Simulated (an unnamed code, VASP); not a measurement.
# Cross-check of InP between VASP and the unnamed code, part 2 of 2

Aim: how closely do two programs agree when they are given the same cell, functional and k mesh? The cell is taken from a series of runs on this material, whose earlier steps may have relaxed, scaled, displaced or heated it; both programs get it as it stands.

VASP 6.6.1 and the unnamed code.

So far: Starting point; VASP: G0W0 gap, PBE0 form with 5 % exact exchange.

## Step 3: unnamed code: G0W0 gap, PBE0 form with 5 % exact exchange

Level of this step: the unnamed code beside VASP: G0W0 on Kohn-Sham DFT, plane waves, PBE0 form with 5 % exact exchange (unnamed code).

The unnamed code runs on its PAW soft_1 files.

The same cell, functional and mesh now go to the unnamed code, which takes its cutoff from its data sets.

Contents of input.yaml:

```yaml
crystal:
  lattice:
    - [0.0, 2.93435, 2.93435]
    - [2.93435, 0.0, 2.93435]
    - [2.93435, 2.93435, 0.0]
  atoms:
    - { symbol: In, position: [0.0, 0.0, 0.0] }
    - { symbol: P, position: [0.25, 0.25, 0.25] }
kpoints:
  mp_grid: { grid: [6, 6, 6] }
hamiltonian:
  xc: { exchange: pbe, correlation: pbe, exx: { coeff: 0.05 } }
  pseudopotentials: { kind: paw, paw: { folder: soft_1 } }
scf:
  occupations: { method: fixed }
gw:
  n_empty_bands: 210
  ecut_chi: 150.0
  qp_bands: [v2, c2]
  qp_kpoints: band_edges
  screening: { model: contour_deformation }
```

On the command line:

```
dft run input.yaml --threads 3 --pin off --max-ram 92160MiB --backend cuda --events-out ev --progress --plain --runs-dir out --devices 1 --max-vram 13GiB
```

Numbers of over 12 decimals in the logs are rounded to 6 here.

What it wrote:

```text
GPUs: using 1 of 1 available (devices: 1).
Engine: dft, x86_64-unknown-linux-gnu
Pseudopotentials: kind: paw
Pseudopotential: In, paw, valence charge 13, recommended cutoff 420 eV (normal), soft_1/In.paw
Pseudopotential: P, paw, valence charge 5, recommended cutoff 420 eV (normal), soft_1/P.paw
Functional definition: unnamed
  parameter a_1 = 0.05
  exchange = (1 - a_1)*pbe_x + a_1*exact_x
  correlation = pbe_c
davidson cushion auto → on  (no smearing: the cushion is to keep the highest requested band from converging to the state above it; pin scf.eigensolver.cushion to override)
device memory: the entry about to start is reckoned to put 0.5 GiB on a device that reports 60.8 GiB free (of which the cap on the GPU budget leaves the run 13.0 GiB)
GPU FFT provider: cuFFT
GPU libraries: cuBLAS 13.8.2, cuFFT 12.4.0, cuSOLVER 12.3.4
Crystal: 2 atoms, lattice volume = 50.532 Å³
Basis set: ecut = 420 eV, 965 PW (Γ)
Bands: 13, of which v1, the nominal top of the filled ones, is band 9 counted from 1 (8 counted from 0)
Symmetry: 24 space group operations
Space group: F-43m (ITA 216), of the structure as read, at distance tolerance 3.7e-5 Å
k-points: 16 of 216 (time reversal used)
Non-local potential: In, projectors of the file, l = 0: 2, l = 1: 2, l = 2: 2, l = 3: 1
Non-local potential: P, projectors of the file, l = 0: 2, l = 1: 2, l = 2: 1
PAW form: soft (Blöchl's): semilocal exchange-correlation on the pseudo side does not see the compensation charge
PAW frozen core: In, regenerated for the run's functional, and the local potential with it (the file was generated under x = pbe(κ = 0.804, μ = 0.219515), c = pbe(β = 0.066725))
PAW frozen core: P, regenerated for the run's functional, and the local potential with it (the file was generated under x = pbe(κ = 0.804, μ = 0.219515), c = pbe(β = 0.066725))
PAW one-centre angular grid: In, 590 points (default); XC on 64 Gauss nodes
PAW one-centre angular grid: P, 110 points (default); XC on 64 Gauss nodes
Initial density: superposition of atomic densities (chi_scale 0.1, normalization cell, long waves kept (reshape's long-wave potential 0.00 eV rms))
Initial wavefunctions: pseudopotential atomic-orbital guess
GPU buffer pool allocated for 27000 grid points (all kernels)
GPU transforms: local potential and band sums: pruned to the plane-wave sphere, on 27×27×27
Functional: x = pbe(κ = 0.804, μ = 0.219515), c = pbe(β = 0.066725), warm-up for x = 0.95 pbe(κ = 0.804, μ = 0.219515) + 0.05 exact, c = pbe(β = 0.066725)
SCF iter   1: F=—  HF=-6354.241000 eV  |F-HF|=—  |Δ(HF+E_count)|=         —  Δρ=3.46e-2  dr2=8.77e-1  ethr=1.00e-1  ⟨swp⟩=5.1  Hψ=695  notcnv=0
preconditioner: auto → none  [insulator: Δε(μ)=0.974 eV  Ē_g=14.518 eV  n_scr=14 (ndim 8)  ℏωp=22.2 eV  f_vac=0.000]
SCF iter   2: F=—  HF=-6354.048498 eV  |F-HF|=—  |Δ(HF+E_count)|=   1.93e-1  Δρ=1.64e-2  dr2=9.28e-2  ethr=4.87e-3  ⟨swp⟩=3.8  Hψ=586  notcnv=0  defer=2
SCF iter   3: F=—  HF=-6354.041196 eV  |F-HF|=—  |Δ(HF+E_count)|=   7.30e-3  Δρ=6.17e-3  dr2=1.39e-2  ethr=5.16e-4  ⟨swp⟩=3.1  Hψ=523  notcnv=0
iter 4 solved again at ethr=2.34e-6 eV; its pass at ethr=7.73e-5 eV (dr2=4.21e-4 eV) is discarded
SCF iter   4: F=—  HF=-6354.042289 eV  |F-HF|=—  |Δ(HF+E_count)|=   1.09e-3  Δρ=1.23e-3  dr2=4.01e-4  ethr=2.34e-6  ⟨swp⟩=4.2  Hψ=1250  notcnv=0  defer=1
SCF iter   5: F=-6354.042243 eV  HF=-6354.042234 eV  |F-HF|=9.00e-6  |Δ(HF+E_count)|=   5.47e-5  Δρ=3.20e-4  dr2=2.25e-5  ethr=2.23e-6  ⟨swp⟩=3.0  Hψ=583  notcnv=0
SCF 1 stopped early in 5 iterations: F = -6354.042243 eV  dr2 = 2.25e-5
  greatest PAW one-centre occupation: 0.981 electrons in one spin orbital (limit 2), on the In atom at site 0 (counted from 0), in its partial waves of l = 2
device memory: the entry about to start is reckoned to put 1.2 GiB on a device that reports 60.8 GiB free (of which the cap on the GPU budget leaves the run 13.0 GiB)
GPU FFT provider: cuFFT
GPU libraries: cuBLAS 13.8.2, cuFFT 12.4.0, cuSOLVER 12.3.4
Initial density: handed on by an earlier stage of this run
Initial wavefunctions: those handed on with the density
GPU buffer pool allocated for 27000 grid points (all kernels)
GPU transforms: local potential and band sums: pruned to the plane-wave sphere, on 27×27×27
Functional: x = 0.95 pbe(κ = 0.804, μ = 0.219515) + 0.05 exact, c = pbe(β = 0.066725)
Exchange kernel: α = 0.0500, full range, Wigner–Seitz truncation, v(0) = 17057.8829 eV·Å³, q-mesh 6×6×6, nearest image of the exchange supercell L = 24.90 Å, pair-density grid 15×15×15, without the augmentation charges, whose exchange is taken in its separable form by FFT convolution over the k-point mesh (sized by the pseudopotential files, 24×24×24 at the most), smooth part of the exact exchange by density-matrix convolution in up to 3.14 GiB of GPU memory as planned if the GPU has room (build and FFT work areas not counted)
Frozen-core exchange: fock
[...]
SCF iter   4: F=-6354.833503 eV  HF=-6354.833503 eV  |F-HF|=4.91e-9  |Δ(HF+E_count)|=   2.33e-7  Δρ=1.03e-5  dr2=3.16e-8  ethr=2.43e-9  ⟨swp⟩=4.4  Hψ=733  notcnv=0  defer=2
SCF 2 converged in 4 iterations: F = -6354.833503 eV  dr2 = 3.16e-8
hybrid outer 1: dexx = +8.242e-5 eV, tail = 8.08e-8 eV
GPU FFT provider: cuFFT
GPU libraries: cuBLAS 13.8.2, cuFFT 12.4.0, cuSOLVER 12.3.4
[...]
NSCF: frozen V_eff on 1 k-points
device memory: the entry about to start is reckoned to put 0.3 GiB on a device that reports 53.4 GiB free (of which the cap on the GPU budget leaves the run 13.0 GiB)
NSCF: frozen V_eff on 1 k-points
hybrid SCF converged: 2 outer / 6 inner (+5 warm-up), last move |dexx| = 5.63e-10 eV, tail = 9.58e-9 eV
Stability not checked: this state was not tested for a lower state beside it, because the functional holds exact exchange (a hybrid, or Hartree-Fock), whose exchange loop this test does not read (fock_operator; see scf.lower_state_search)
Free energy (F): -6354.833502 eV
Frozen-core exchange: fock
Harris-Foulkes:  -6354.833502 eV  (|F-HF|=2.47e-9)
Internal energy: -6354.833502 eV  (E = F + TS)
E sigma→0 (E₀):  -6354.833502 eV
Fermi energy:    6.841451 eV
--- Per-component energies (eV) ---
  E_band       = -59.292131
  E_kinetic    = 287.833615
  E_local      = -1333.465066  (includes V_loc(G=0)·N_el)
  E_nonlocal   = 359.310309
  E_hartree    = 535.419270
  E_xc         = -205.519539
  E_vxc        = -143.173188  (∫ρ·V_xc dr)
  E_exx        = -9.552346  (= α·E_x^exact, valence–valence)
  E_paw        = -4769.845123  (= ΣΔE_a)
  E_vpaw       = -281.531358  (= ΣTr[D̂ρ^β])
  E_aug_tail   = 0.000150  (compensation charges beyond the density's cutoff)
  E_ewald      = -1219.106662
  E_core_change = 0.091889  (= ΣΔE_core)
  E_smearing   = -0.000000  (= −TS)
  E_closure    = -0.000000  (closes the sum)
  Σ components = -6354.833502   (vs F -6354.833502, Δ=9.09e-13)
--- Band table (eV; the first three rows and the last of 16) ---
  k-point 0: bands = [... 5 lower, -4.9203, 6.8415, 6.8415, 6.8415, 7.7946, 11.2204]
  k-point 1: bands = [... 5 lower, -4.6036, 4.6318, 6.5323, 6.5323, 8.8985, 11.6251]
  k-point 2: bands = [... 5 lower, -3.7858, 2.1894, 6.0502, 6.0502, 8.7577, 12.0082]
  k-point 15: bands = [... 5 lower, -2.4571, 1.0970, 3.9812, 4.0111, 10.3901, 10.7607]
  guard bands above this table: 2 of the run's 13 bands. The solve was not asked for them (output.publish_guard_bands: true or output.eigenvalues: true publishes all)
--- G₀W₀: contour deformation, 7 samples at zero and on the imaginary axis and 3 off it, 216 q-points, 210 empty bands' worth ---
  eigenvalues of the whole cell's RPA ε∞ on this k-mesh (on a slab, of 1 + 4πα/V) = 14.4041, 14.4041, 14.4041; static W/v taken at q = 0 is 0.069425
  bands read: the sum over 219 bands ends inside a degenerate multiplet in 1 slot, whose members it reads at an even weight; the widest, k=12: bands 219 to 220 (counted from 1) at 1/2 each
  gw.qp_kpoints: band_edges: 9 of 16 stored k-points solved, in 1 pass; an edge of the gap read off the rows below is read off those points alone
    valence top: of the k-points left out ik 7 came nearest to being solved in a further pass, in band 9 (counted from 1, as in the quasiparticle table): it holds the edge there only if its correction is more favourable than any solved in that band by at least 1.032 eV; those differ by 0.080 eV
    conduction bottom: of the k-points left out ik 10 came nearest to being solved in a further pass, in band 10 (counted from 1, as in the quasiparticle table): it holds the edge there only if its correction is more favourable than any solved in that band by at least 1.409 eV; those differ by 0.214 eV
    ik  band        ε_KS         Σx   Σc(E_QP)       V_xc       Z   E_QP_lin       E_QP  E_QP is
     0     8      6.8415   -16.6704     1.0611   -15.1876  0.7522     6.4138     6.4198  root
     0     9      6.8415   -16.6704     1.0611   -15.1876  0.7522     6.4138     6.4198  root
     0    10      7.7946   -10.2137    -3.7188   -13.8842  0.7744     7.7464     7.7463  root
     0    11     11.2204    -7.0824    -4.2830   -11.3767  0.7645    11.2317    11.2317  root
     1     8      6.5323   -16.4150     1.1569   -14.8233  0.7511     6.0910     6.0976  root
     1     9      6.5323   -16.4150     1.1569   -14.8233  0.7511     6.0910     6.0976  root
     1    10      8.8985    -9.5164    -3.8297   -13.3103  0.7694     8.8627     8.8626  root
     1    11     11.6251    -7.5623    -4.4069   -11.9296  0.7542    11.5855    11.5854  root
     2     8      6.0502   -16.1864     1.3521   -14.3784  0.7481     5.5867     5.5943  root
     2     9      6.0502   -16.1864     1.3521   -14.3784  0.7481     5.5867     5.5943  root
     2    10      8.7577    -8.8567    -3.8853   -12.7043  0.7747     8.7201     8.7200  root
     2    11     12.0082    -6.8706    -4.5116   -11.3813  0.7530    12.0073    12.0073  root
     3     8      5.8511   -16.1184     1.4372   -14.2169  0.7466     5.3786     5.3867  root
     3     9      5.8511   -16.1184     1.4372   -14.2169  0.7466     5.3786     5.3867  root
     3    10      8.5999    -8.9062    -3.8465   -12.7079  0.7760     8.5551     8.5551  root
     3    11     11.9456    -6.6871    -4.4607   -11.1319  0.7551    11.9296    11.9296  root
     4     8      6.0144   -16.0112     1.3217   -14.2349  0.7484     5.5521     5.5597  root
     4     9      6.0144   -16.0112     1.3217   -14.2349  0.7484     5.5521     5.5597  root
     4    10      9.7638   -10.0980    -4.0260   -14.1214  0.7573     9.7612     9.7612  root
     4    11     10.2367    -6.6820    -4.0035   -10.6025  0.7761    10.1540    10.1537  root
     6     8      4.6431   -15.5028     1.7366   -13.2835  0.7360     4.1502     4.1605  root
     6     9      5.4262   -15.8573     1.5848   -13.7936  0.7431     4.9383     4.9474  root
     6    10      9.7034    -8.5866    -4.0305   -12.5840  0.7681     9.6703     9.6703  root
     6    11     11.5227    -6.8190    -4.4348   -11.2010  0.7550    11.4700    11.4699  root
[...]
9     8      4.9072   -15.6114     1.7885   -13.3308  0.7371     4.4048     4.4151  root
     9     9      4.9072   -15.6114     1.7885   -13.3308  0.7371     4.4048     4.4151  root
     9    10      9.1493    -6.8109    -3.7506   -10.4270  0.7820     9.0152     9.0148  root
     9    11      9.9707    -7.7034    -4.1184   -11.7561  0.7674     9.9052     9.9050  root
    12     8      4.4765   -15.4847     1.9722   -13.0107  0.7314     3.9633     3.9746  root
    12     9      4.4765   -15.4847     1.9722   -13.0107  0.7314     3.9633     3.9746  root
    12    10      8.8513    -6.4932    -3.6465    -9.9500  0.7845     8.6623     8.6615  root
    12    11      9.3787    -7.7814    -3.9362   -11.6450  0.7742     9.3062     9.3061  root
```

Elapsed: 24 s, on 1 × NVIDIA H100 80GB HBM3 (shared by up to 6 runs) with 3 threads of AMD EPYC 7R13 (Zen 3), shared host; peak memory 1.4 GiB.

In the SCF lines HF is the Harris–Foulkes energy and dr2 the Hartree energy of the density residual, in eV; the loop may stop once dr2 is under the threshold and the program's other checks hold. Hψ counts applications of the Hamiltonian.

## Step 4: Comparison

Known differences besides the potentials themselves: exact exchange at q = 0 is treated differently, which shows on coarse meshes; VASP keeps PBE cores, the unnamed code makes them for the functional; fixed occupations in the unnamed code, narrow Gaussian smearing in VASP; the cutoff is 420 eV in the unnamed code and 300 eV in VASP; the unnamed code integrates over frequency by contour deformation, VASP on a grid of NOMEGA points; the unnamed code's G0W0 levels solve the quasiparticle equation, VASP's are linearised. Total energies have different zeros and are not compared.

The two programs side by side:

```tsv
quantity	unnamed code	VASP	difference
G0W0 gap on the mesh (eV)	1.33	1.82	-0.49
Kohn-Sham gap under it (eV)	0.95	2.09	-1.14
```

## Step 5: Outcome

| Item | Value |
| --- | --- |
| difference in G0W0 gap on the mesh (G0W0 gap, PBE0 form with 5 % exact exchange) | -0.49 eV |

The difference in G0W0 gap on the mesh is -0.49 eV (G0W0 gap, PBE0 form with 5 % exact exchange). Part of the difference in the G0W0 gap can come from VASP's linearised levels. How closely two codes agree says nothing of how well the functional describes the real material.

## Correction: the share of exact exchange, and the frequency grid

The input and log of the run discussed here aren't shown above.

The two programs did not start from the same functional. The comparison was meant to have 5 % exact exchange, as the headings say and as the unnamed code was given, but the INCAR of VASP's G0W0 run has AEXX = 0.25. That is a valid input, so VASP had no reason to object, and the first comparison says nothing about the programs. The ground state, the empty bands and the GW step all have to be run again with the right share.

The frequency grid is coarse too. With NOMEGA = 64 and the range left to VASP, the grid reaches 178 eV, and near 10 eV its points lie 0.37 eV apart. A coarse grid also brings a wide broadening, because the default CSHIFT goes as OMEGAMAX/NOMEGA, and that shifts the quasiparticle levels.

The rerun takes more frequencies, sets the end of the grid's dense part (OMEGAMAX), and fixes CSHIFT so that grid and broadening can be tested one at a time. After a fresh ground state and empty bands, the GW step runs with these changes:

```diff
-AEXX = 0.25
+AEXX = 0.05
-NOMEGA = 64
+NOMEGA = 384
+MAXMEM = 1400
+OMEGAMAX = 30
+CSHIFT = 0.2
```

MAXMEM only caps each rank's memory. Started by `mpirun -np 16 vasp_std`, it gives these band edges in OUTCAR:

```text
 k-point   1 :       0.0000    0.0000    0.0000
  band No.  KS-energies  QP-energies   sigma(KS)   V_xc(KS)     V^pw_x(r,r')   Z            occupation Imag(sigma)
    ...
      9       3.7363       3.3031     -12.9537     -12.3771     -13.8486       0.7513       2.0000       0.0069
     10       4.6834       4.6571     -10.8024     -10.7684      -7.1172       0.7716       0.0000      -0.0625
```

One finer run alone wouldn't show convergence, so it is part of a series:

| run | NOMEGA | OMEGAMAX (eV) | CSHIFT (eV) | spacing near 10 eV (eV) | gap (eV) |
| --- | --- | --- | --- | --- | --- |
| first run | 64 | default | default | 0.37 | 1.820 |
| with AEXX mended | 64 | default | default | 0.35 | 1.364 |
| test | 192 | 30 | 0.4 | 0.29 | 1.375 |
| test | 192 | 30 | 0.2 | 0.29 | 1.353 |
| rerun | 384 | 30 | 0.2 | 0.15 | 1.354 |

Doubling the grid from 192 to 384 points moves the gap by 1 meV. Halving the broadening from 0.4 to 0.2 eV moves it by 22 meV. That leaves about 0.02 eV of doubt from the frequency integration. The first run was on 8 MPI ranks of Intel Xeon 6975P-C (Granite Rapids), shared host. The new runs used another build of VASP 6.6.1, on 16 MPI ranks of AMD EPYC (Zen 3) in a virtual machine, shared host.

The quasiparticle gap on this mesh is 1.35 eV, not 1.82 eV: the first set-up put it 0.47 eV (34 %) too high. The reruns keep the bands, response cutoff and k mesh of the first, so they say nothing about convergence in those.

Beside the unnamed code, whose run is unchanged:

| quantity (eV) | unnamed code | VASP, first | VASP, rerun | difference, first | difference, rerun |
| --- | --- | --- | --- | --- | --- |
| G0W0 gap | 1.33 | 1.82 | 1.35 | -0.49 | -0.03 |
| starting gap | 0.95 | 2.09 | 0.95 | -1.14 | +0.01 |

The two programs' G0W0 gaps were 0.49 eV apart, and now are 0.03 eV apart. Most of the first difference came from VASP's set-up.

[Lines on the potential files, build, host, timing and source positions are cut from VASP's logs without a mark.]

[Logs are printed without paths, hosts, clocks, repeated set-up lines and the standing remarks that a program may print on its own settings, such as how far it seeks lower states.]

[Hosts, paths, dates, database ids (printed as entryN), source tags and the programs' standing remarks are cut or masked in the printed files.]
